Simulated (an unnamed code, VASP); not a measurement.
# SnH5CN2Cl3 in two plane-wave programs, part 2 of 2

Aim: how closely do two programs agree when they are given the same cell, functional and k mesh? The cell is taken from a series of runs on this material, whose earlier steps may have relaxed, scaled, displaced or heated it; both programs get it as it stands.

VASP 6.6.1 and the unnamed code.

So far: Starting point; the unnamed code: G0W0 gap, PBE0 form with 50 % exact exchange.

### Step 3. VASP: G0W0 gap, PBE0 form with 50 % exact exchange

Level of this step: G0W0 on PBE0; plane waves and PAW (Sn_d_GW, H_GW, C_GW, N_GW, Cl_GW) (VASP).

The same cell, functional and mesh now go to VASP, with its own data sets.

Lines of VASP's logs that name or quote its potential files are left out.

The run reads the wave functions of an earlier VASP run, which isn't shown here.

Input file INCAR:

```
SYSTEM = SnH5CN2Cl3
PREC = Accurate
ENCUT = 450
ISMEAR = 0
SIGMA = 0.01
LREAL = .FALSE.
LHFCALC = .TRUE.
AEXX = 0.25
GGA = PE
LASPH = .TRUE.
NBANDS = 834
PRECFOCK = Fast
ALGO = EVGW0
NELMGW = 1
ENCUTGW = 150
NOMEGA = 64
NBANDSGW = 35
LWAVE = .FALSE.
LCHARG = .FALSE.
```

Input file POSCAR:

```
SnH5CN2Cl3
1.0
    6.0404870000      0.0000000000      0.0000000000
    0.0000000000      3.8591910000      4.1538850000
    0.0000000000     -3.8591910000      4.1538850000
Sn H C N Cl
1 5 1 2 3
Direct
    0.5000000000      0.3722510000      0.3722510000
    0.2054960000      0.7255080000      0.7255080000
    0.7945040000      0.7255080000      0.7255080000
    0.3296830000      0.9161760000      0.9161760000
    0.6703170000      0.9161760000      0.9161760000
    0.0000000000      0.0533220000      0.0533220000
    0.0000000000      0.9217170000      0.9217170000
    0.1910860000      0.8475810000      0.8475810000
    0.8089140000      0.8475810000      0.8475810000
    0.5000000000      0.8558120000      0.3512150000
    0.5000000000      0.3512150000      0.8558120000
    0.0000000000      0.3939510000      0.3939510000
```

Input file KPOINTS:

```
Automatic mesh
0
Gamma
2 2 2
0 0 0
```

Potentials, in the order of the species: Sn_d_GW, H_GW, C_GW, N_GW and Cl_GW (PBE family, release 64).

Started as:

```console
> export OMP_NUM_THREADS=3
> mpirun -np 1 vasp_std
```

Numbers of over 12 decimals in the logs are rounded to 6 here.

Output:

```text
[banner, memory and clock lines left out]
running    1 mpi-ranks, on    1 nodes
 distrk:  each k-point on    1 cores,    1 groups
 distr:  one band on    1 cores,    1 groups
 Offloading initialized ...    1 GPUs detected
 POSCAR found type information on POSCAR SnH C N Cl
 POSCAR found :  5 types and      12 ions
|                                                                             |
|           W    W    AA    RRRRR   N    N  II  N    N   GGGG   !!!           |
|           W    W   A  A   R    R  NN   N  II  NN   N  G    G  !!!           |
|           W    W  A    A  R    R  N N  N  II  N N  N  G       !!!           |
|           W WW W  AAAAAA  RRRRR   N  N N  II  N  N N  G  GGG   !            |
|           WW  WW  A    A  R   R   N   NN  II  N   NN  G    G                |
|           W    W  A    A  R    R  N    N  II  N    N   GGGG   !!!           |
|                                                                             |
|     The default for ENCUTGWSOFT is different in this version of VASP.       |
|     please manually set ENCUTGWSOFT =150 in the INCAR file.                 |
|                                                                             |

 LDA part: xc-table for (Slater+PW92), standard interpolation
 found WAVECAR, reading the header
 POSCAR, INCAR and KPOINTS ok, starting setup
 FFT: planning ... GRIDC
 FFT: planning ... GRID_SOFT
 FFT: planning ... GRID
 reading WAVECAR
 the WAVECAR file was read successfully
 initial charge from wavefunction

 The Fermi energy was updated, please check that it is located mid-gap
 values below the HOMO (VB) or above the LUMO (CB) will cause erroneous energies
 E-fermi :   1.5273

 calculate exact exchange contribution
 the WAVEDER file was read successfully
energies w=
    0.000    0.000    0.621    0.000    1.241    0.000    1.858    0.000
    2.471    0.000    3.079    0.000    3.681    0.000    4.276    0.000
    4.863    0.000    5.443    0.000    6.015    0.000    6.579    0.000
    7.135    0.000    7.683    0.000    8.225    0.000    8.760    0.000
    9.290    0.000    9.815    0.000   10.336    0.000   10.854    0.000
   11.370    0.000   11.885    0.000   12.401    0.000   12.917    0.000
   13.436    0.000   13.960    0.000   14.488    0.000   15.024    0.000
   15.567    0.000   16.122    0.000   16.688    0.000   17.268    0.000
   17.865    0.000   18.480    0.000   19.118    0.000   19.780    0.000
   20.470    0.000   21.193    0.000   21.952    0.000   22.753    0.000
   23.602    0.000   24.506    0.000   25.472    0.000   26.511    0.000
   27.633    0.000   28.853    0.000   30.186    0.000   31.652    0.000
   33.275    0.000   35.087    0.000   37.126    0.000   39.439    0.000
   42.091    0.000   45.166    0.000   48.775    0.000   53.074    0.000
   58.284    0.000   64.726    0.000   72.895    0.000   83.582    0.000
   98.148    0.000  119.140    0.000  151.947    0.000  210.303    0.000
 responsefunction array rank=     819
 LDA part: xc-table for (Slater+PW92), standard interpolation

 allocating  64 responsefunctions rank=   819
 shmem allocating  64 responsefunctions rank=   819
 response function shared by NCSHMEM nodes    1
 Doing            64  frequencies on each core in blocks of            64
NQ=   1    0.0000    0.0000    0.0000,
|.........|.........|.........|.........|.........|.........|.........|.........
 performed        698000 updates of chi_q(r,r)
 total number of BLAS operations       3750.38 Gflops
NQ=   2    0.5000    0.0000    0.0000,
|.........|.........|.........|.........|.........|.........|.........|.........
 performed       1396000 updates of chi_q(r,r)
 total number of BLAS operations       7436.93 Gflops
NQ=   3    0.0000    0.5000    0.0000,
|.........|.........|.........|.........|.........|.........|.........|.........
 performed       2211000 updates of chi_q(r,r)
 total number of BLAS operations      11739.35 Gflops
NQ=   4    0.5000    0.5000    0.0000,
|.........|.........|.........|.........|.........|.........|.........|.........
 performed       3026000 updates of chi_q(r,r)
 total number of BLAS operations      16041.78 Gflops
NQ=   5    0.0000    0.5000    0.5000,
|.........|.........|.........|.........|.........|.........|.........|.........
 performed       3724000 updates of chi_q(r,r)
 total number of BLAS operations      19728.32 Gflops
NQ=   6    0.5000    0.5000    0.5000,
|.........|.........|.........|.........|.........|.........|.........|.........
 performed       4422000 updates of chi_q(r,r)
 total number of BLAS operations      23451.28 Gflops
 resolving degeneracies of screened two electron integrals

 calculate QP shifts <psi_nk| G(iteration)W_0 |psi_nk>: iteration 1
 entering main loop
```

From OUTCAR (step 3):

```text
ion  position               nearest neighbor table
   1  0.500  0.372  0.372-  10 2.74  11 2.74
   2  0.205  0.726  0.726-   8 1.02
   3  0.795  0.726  0.726-   9 1.02
   4  0.330  0.916  0.916-   8 1.01
   5  0.670  0.916  0.916-   9 1.01
   6  0.000  0.053  0.053-   7 1.09
   7  0.000  0.922  0.922-   6 1.09   8 1.31   9 1.31
   8  0.191  0.848  0.848-   4 1.01   2 1.02   7 1.31
   9  0.809  0.848  0.848-   5 1.01   3 1.02   7 1.31
  10  0.500  0.856  0.351-   1 2.74
  11  0.500  0.351  0.856-   1 2.74
  12  0.000  0.394  0.394-

  LATTYP: Found a base centered orthorhombic cell.
 ALAT       =     7.7183820000
 B/A-ratio  =     1.0763616001
 C/A-ratio  =     0.7826105264

 Subroutine GETGRP returns: Found  4 space group operations
 (whereof  4 operations were pure point group operations)

The static configuration has the point symmetry C_2v.

 Found      6 irreducible k-points:

   k-points           NKPTS =      6   k-points in BZ     NKDIM =      8   number of bands    NBANDS=    834

   dimension x,y,z NGX =    42 NGY =   40 NGZ =   40
   dimension x,y,z NGXF=    84 NGYF=   80 NGZF=   80

   ENCUT  =  450.0 eV  33.07 Ry    5.75 a.u.  10.45  9.81  9.81*2*pi/ulx,y,z

   NELECT =      54.0000    total number of electrons

  energy-cutoff  :      450.00
  volume of cell :      193.67
      direct lattice vectors                 reciprocal lattice vectors
     6.040487000  0.000000000  0.000000000     0.165549566  0.000000000 -0.000000000
     0.000000000  3.859191000  4.153885000    -0.000000000  0.129560833  0.120369245
     0.000000000 -3.859191000  4.153885000     0.000000000 -0.129560833  0.120369245

 k-points in reciprocal lattice and weights: Automatic mesh
   0.00000000  0.00000000  0.00000000       0.125
   0.50000000  0.00000000  0.00000000       0.125
   0.00000000  0.50000000  0.00000000       0.250
   0.50000000  0.50000000  0.00000000       0.250
   0.00000000  0.50000000  0.50000000       0.125
   0.50000000  0.50000000  0.50000000       0.125

 E-fermi :   1.5273

 QP shifts <psi_nk| G(iteration)W_0 |psi_nk>: iteration 1
 for sc-GW calculations column KS-energies equals QP-energies in previous step
 and V_xc(KS)=  KS-energies - (<T + V_ion + V_H > + <T+V_H+V_ion>^1  + <V_x>^1)
 k-point   1 :       0.0000    0.0000    0.0000
  band No.  KS-energies  QP-energies   sigma(KS)   V_xc(KS)     V^pw_x(r,r')   Z            occupation Imag(sigma)
    ...
     24      -2.9777      -3.4112     -16.0233     -15.4579     -18.4425       0.7666       2.0000       0.0851
     25      -2.6918      -3.0927     -15.9797     -15.4532     -18.3778       0.7614       2.0000       0.0897
     26      -2.4618      -2.9482     -15.7033     -15.0653     -18.1299       0.7624       2.0000       0.0885
     27      -2.2698      -2.7645     -15.9215     -15.2719     -18.4143       0.7616       2.0000       0.0895
     28       4.7616       5.3989     -10.8484     -11.6549      -7.3080       0.7903       0.0000      -0.0819
     29       5.6215       5.7289      -7.9786      -8.1107      -4.4523       0.8133       0.0000      -0.0794
     30       6.2329       6.3396     -10.3094     -10.4475      -6.4253       0.7728       0.0000      -0.1074
     31       6.8615       6.8808      -8.5190      -8.5435      -4.8147       0.7907       0.0000      -0.0937
    ...

 k-point   2 :       0.5000    0.0000    0.0000
  band No.  KS-energies  QP-energies   sigma(KS)   V_xc(KS)     V^pw_x(r,r')   Z            occupation Imag(sigma)
    ...
     24      -2.5734      -3.0728     -15.5258     -14.8669     -17.9744       0.7579       2.0000       0.0899
     25      -2.3164      -2.7514     -16.6942     -16.1286     -19.1116       0.7691       2.0000       0.0817
     26      -2.3164      -2.7514     -16.6942     -16.1286     -19.1116       0.7691       2.0000       0.0817
     27      -1.7667      -2.1673     -15.5153     -14.9981     -17.1641       0.7746       2.0000       0.0761
     28       3.8794       3.9748      -9.3216      -9.4419      -5.8381       0.7936       0.0000      -0.0790
     29       4.8386       5.5317     -11.1534     -12.0346      -7.5214       0.7865       0.0000      -0.0834
     30       6.2931       6.4425      -8.7907      -8.9777      -5.0704       0.7996       0.0000      -0.0875
     31       6.7088       6.8249     -10.2068     -10.3579      -6.3159       0.7687       0.0000      -0.1020
    ...

 k-point   3 :       0.0000    0.5000    0.0000
  band No.  KS-energies  QP-energies   sigma(KS)   V_xc(KS)     V^pw_x(r,r')   Z            occupation Imag(sigma)
    ...
     24      -2.5663      -2.9666     -16.8939     -16.3749     -19.2987       0.7712       2.0000       0.0807
     25      -2.5528      -3.0499     -15.6002     -14.9469     -18.0226       0.7609       2.0000       0.0894
     26      -2.3593      -2.8612     -15.7600     -15.0998     -18.2426       0.7603       2.0000       0.0899
     27      -1.7037      -2.1088     -15.4636     -14.9465     -16.8929       0.7834       2.0000       0.0729
     28       3.9982       4.1087      -9.4931      -9.6333      -5.9265       0.7882       0.0000      -0.0794
     29       4.8301       5.5327     -11.2620     -12.1558      -7.6519       0.7861       0.0000      -0.0832
     30       5.7700       5.8675     -10.0881     -10.2135      -6.3544       0.7777       0.0000      -0.0995
     31       6.5250       6.6473     -10.1652     -10.3232      -6.3415       0.7738       0.0000      -0.0976
    ...

 k-point   4 :       0.5000    0.5000    0.0000
  band No.  KS-energies  QP-energies   sigma(KS)   V_xc(KS)     V^pw_x(r,r')   Z            occupation Imag(sigma)
    ...
     24      -2.6641      -3.0509     -17.4496     -16.9525     -19.8159       0.7780       2.0000       0.0738
     25      -2.4720      -2.9749     -15.6614     -14.9998     -18.1215       0.7601       2.0000       0.0894
     26      -2.2092      -2.6932     -16.0644     -15.4305     -18.5187       0.7635       2.0000       0.0873
     27      -0.8275      -1.2246     -15.4649     -14.9597     -16.6122       0.7858       2.0000       0.0654
     28       3.4004       3.4707      -8.9225      -9.0107      -5.5103       0.7980       0.0000      -0.0756
     29       3.7435       3.8346      -9.2096      -9.3237      -5.6877       0.7981       0.0000      -0.0772
     30       4.9783       5.7592     -11.5761     -12.5515      -7.9150       0.8006       0.0000      -0.0825
     31       6.1955       6.3098      -9.8505      -9.9956      -6.1395       0.7876       0.0000      -0.0921
    ...

[... 2 further parts left out ...]
```

### Step 4. Side by side

Known differences besides the potentials themselves: exact exchange at q = 0 is treated differently, which shows on coarse meshes; VASP keeps PBE cores, the unnamed code makes them for the functional; fixed occupations in the unnamed code, narrow Gaussian smearing in VASP; the cutoff is 420 eV in the unnamed code and 450 eV in VASP; the unnamed code integrates over frequency by contour deformation, VASP on a grid of NOMEGA points; the unnamed code's G0W0 levels solve the quasiparticle equation, VASP's are linearised. Total energies have different zeros and are not compared.

Both answers:

```
                   quantity  unnamed  VASP  difference
  G0W0 gap on the mesh (eV)    3.68  3.19       +0.49
Kohn-Sham gap under it (eV)    4.19  2.76       +1.44
```

### Step 5. Outcome

```yaml
difference_in_g0w0_gap_on_the_mesh_g0w0_gap_pbe0_form_with_50_exact_exchange: 0.49 eV
```

What this shows: The difference in G0W0 gap on the mesh is 0.49 eV (G0W0 gap, PBE0 form with 50 % exact exchange). Part of the difference in the G0W0 gap can come from VASP's linearised levels. Such differences can come from data sets, numerical settings and the points named under the comparisons, not from the functional's error against experiment.

### Correction: the share of exact exchange, and the frequency grid

The two programs did not start from the same functional. The comparison was meant to have 50 % exact exchange, as the headings say and as the unnamed code was given, but the INCAR of VASP's run of step 3 has AEXX = 0.25. That is a valid input, so VASP had no reason to object, and the first comparison says nothing about the programs. The ground state, the empty bands and the GW step all have to be run again with the right share.

The frequency grid is coarse too. The input set NOMEGA = 64 and nothing else about the grid, which reaches 210 eV with a spacing of 0.52 eV near 10 eV. Unless CSHIFT is set, fewer frequencies also mean a wider broadening of the response, and a wide broadening shifts the quasiparticle levels.

The cure is more frequencies, with the end of the grid's dense part (OMEGAMAX) set by hand. CSHIFT is fixed as well, or the broadening would change with every grid. After a fresh ground state and empty bands, the GW step runs with these changes:

```diff
-AEXX = 0.25
+AEXX = 0.5
-NBANDS = 834
+NBANDS = 836
-NOMEGA = 64
+NOMEGA = 384
+MAXMEM = 1400
+OMEGAMAX = 30
+CSHIFT = 0.2
```

MAXMEM only caps each rank's memory. NBANDS is rounded up to a multiple of the ranks. Started by `mpirun -np 22 vasp_std`, it gives these band edges in OUTCAR:

```text
 k-point   6 :       0.5000    0.5000    0.5000
  band No.  KS-energies  QP-energies   sigma(KS)   V_xc(KS)     V^pw_x(r,r')   Z            occupation Imag(sigma)
    ...
     27      -0.7462      -0.6283     -15.5826     -15.7234     -16.1493       0.8374       2.0000       0.0011
     28       3.5731       3.3053      -7.9403      -7.6260      -4.8768       0.8524       0.0000      -0.0345
```

All runs of the test:

| run | NOMEGA | OMEGAMAX (eV) | CSHIFT (eV) | spacing near 10 eV (eV) | gap (eV) |
| --- | --- | --- | --- | --- | --- |
| first run | 64 | default | default | 0.52 | 3.191 |
| with AEXX mended | 64 | default | default | 0.58 | 3.942 |
| test | 192 | 30 | 0.4 | 0.30 | 3.941 |
| test | 192 | 30 | 0.2 | 0.30 | 3.937 |
| rerun | 384 | 30 | 0.2 | 0.15 | 3.934 |

Doubling the grid from 192 to 384 points moves the gap by 4 meV. Halving the broadening from 0.4 to 0.2 eV moves it by 4 meV. The rerun is thus converged in the frequency integration to about 0.02 eV. The first run was on 1 × NVIDIA H100 80GB HBM3 (shared with other runs) with 1 MPI rank × 3 threads of AMD EPYC 7R13 (Zen 3), shared host. The new runs used another build of VASP 6.6.1, on 22 MPI ranks of AMD EPYC (Zen 4) in a virtual machine, shared host.

The quasiparticle gap on this mesh is 3.93 eV, not 3.19 eV: the first set-up put it 0.74 eV (19 %) too low. The reruns keep the bands, response cutoff and k mesh of the first, so they say nothing about convergence in those.

Beside the unnamed code, whose run is unchanged:

| quantity (eV) | unnamed code | VASP, first | VASP, rerun | difference, first | difference, rerun |
| --- | --- | --- | --- | --- | --- |
| G0W0 gap | 3.68 | 3.19 | 3.93 | +0.49 | -0.25 |
| starting gap | 4.19 | 2.76 | 4.32 | +1.44 | -0.12 |

The two programs' G0W0 gaps were 0.49 eV apart, and now are 0.25 eV apart. The difference has changed sign.

[Lines on the potential files, build, host, timing and source positions are cut from VASP's logs without a mark.]

[Logs are printed without paths, hosts, clocks, repeated set-up lines and the standing remarks that a program may print on its own settings, such as how far it seeks lower states.]

[Hosts, paths, dates, database ids (printed as entryN), source tags and the programs' standing remarks are cut or masked in the printed files.]
